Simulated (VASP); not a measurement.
Input of a VASP 6.6.1 run:

INCAR

```
SYSTEM = Ba5Na4Al2O10
ALGO = Normal ; EDIFF = 1E-6
ENCUT = 1000 ; GGA = PE
GGA_COMPAT = .FALSE. ; ISIF = 2
ISMEAR = -1 ; ISYM = 0
LASPH = .TRUE. ; LCHARG = .FALSE.
LREAL = Auto ; LWAVE = .FALSE.
NBANDS = 92 ; NELM = 120
PREC = Accurate ; SIGMA = 0.293
```

File KPOINTS:

```
k-points
0
G
  1 1 1
  0 0 0
```

Contents of POSCAR:

```
Ba5Na4Al2O10
1.0
    6.9327090000     -0.0765500000      0.0671430000
   -0.0765500000      7.2143380000     -0.0554530000
    0.0671430000     -0.0554530000      6.7389310000
Ba O Al Na
5 10 2 4
Direct
    0.6150933033     -0.0413476027      0.1733905484
    0.3546791975      0.6722453053      0.9091150798
    0.8163477450      0.7745997402      0.8073850055
    0.3258506139      0.1505590880      0.7145021021
    0.8614211536      0.2229173349      0.6334411251
    1.1200166134      0.3426969221      0.2956405544
    0.5525827183      0.4785866686      0.8016118588
    0.0717183295      0.6399719672      0.5750643510
    0.4061409664      0.7152554340      0.2996838129
    0.0734362523      0.9704577132      0.4045301935
    0.5304947298      0.9018357732      0.7362039308
    0.5929434447      0.2221334523      0.4180474566
    0.3565404791      0.0765576794      0.1090076684
    0.0104406703      0.6499732441      0.1174407259
   -0.0240887723      0.0750859386      0.9380617093
    0.1024317535      0.0878576163      0.2023585630
    0.1566876275      0.7176828051      0.3603933899
    0.8638626099      0.5587173030      0.3776673516
    0.0270212727      0.4253587004      0.9233216851
    0.5409699234      0.3793132959      1.1522925100
    0.4669610177      0.5037985114      0.5046233557
```

Potentials or basis: VASP PAW PBE potentials, release 64 (Ba_sv, O_h, Al, Na_sv).

The run is started by

```console
$ cat potpaw_PBE.64/Ba_sv/POTCAR potpaw_PBE.64/O_h/POTCAR potpaw_PBE.64/Al/POTCAR potpaw_PBE.64/Na_sv/POTCAR > POTCAR
$ mpirun -np 1 vasp_gam > vasp.out
```

What does it give for the pressure?

13.0 GPa.

Estimate the largest force.

6.932 eV/Å.

Stress tensor (GPa, compression positive):
```
14.77 -3.81 -0.60
-3.81 14.37 -2.11
-0.60 -2.11  9.94
```

Caveat: the k points lie up to 0.93 Å⁻¹ apart, too coarse for converged energies, forces and pressures; the atoms stand as in a frame of molecular dynamics; so wide a smearing shifts energies and pressures.

Timing: the PBE single point behind this (21 atoms in its input) needed 4 min of wall time on one MPI rank of Intel Xeon Platinum 8375C (Ice Lake). The host was shared with other jobs.

Refining the calculation:

A setting needs another look in the VASP run above. LREAL = Auto evaluates the projectors on a real-space grid. That approximation is meant to save time in large cells, and LREAL = .FALSE. avoids its error.

So the calculation was run again with this line in the INCAR, all else as before:

```
LREAL = .FALSE.
```

|  | first run | second run |
| --- | --- | --- |
| energy per atom, σ → 0 (eV) | -5.1464 | -5.1425 |
| pressure (GPa) | 13.03 | 13.64 |
| largest force on an atom (eV/Å) | 6.932 | 6.938 |

With the change the pressure rises by 0.61 GPa and the energy per atom rises by 0.0039 eV. As far as this setting goes, the second run's values are the better ones. The other settings and the input cell are as before, and weren't tested.

Both runs used VASP 6.6.1, the later one in a build with local bug fixes that don't change this comparison. The second took 127 s on one core of an Intel Xeon Platinum 8259CL, on a shared host.
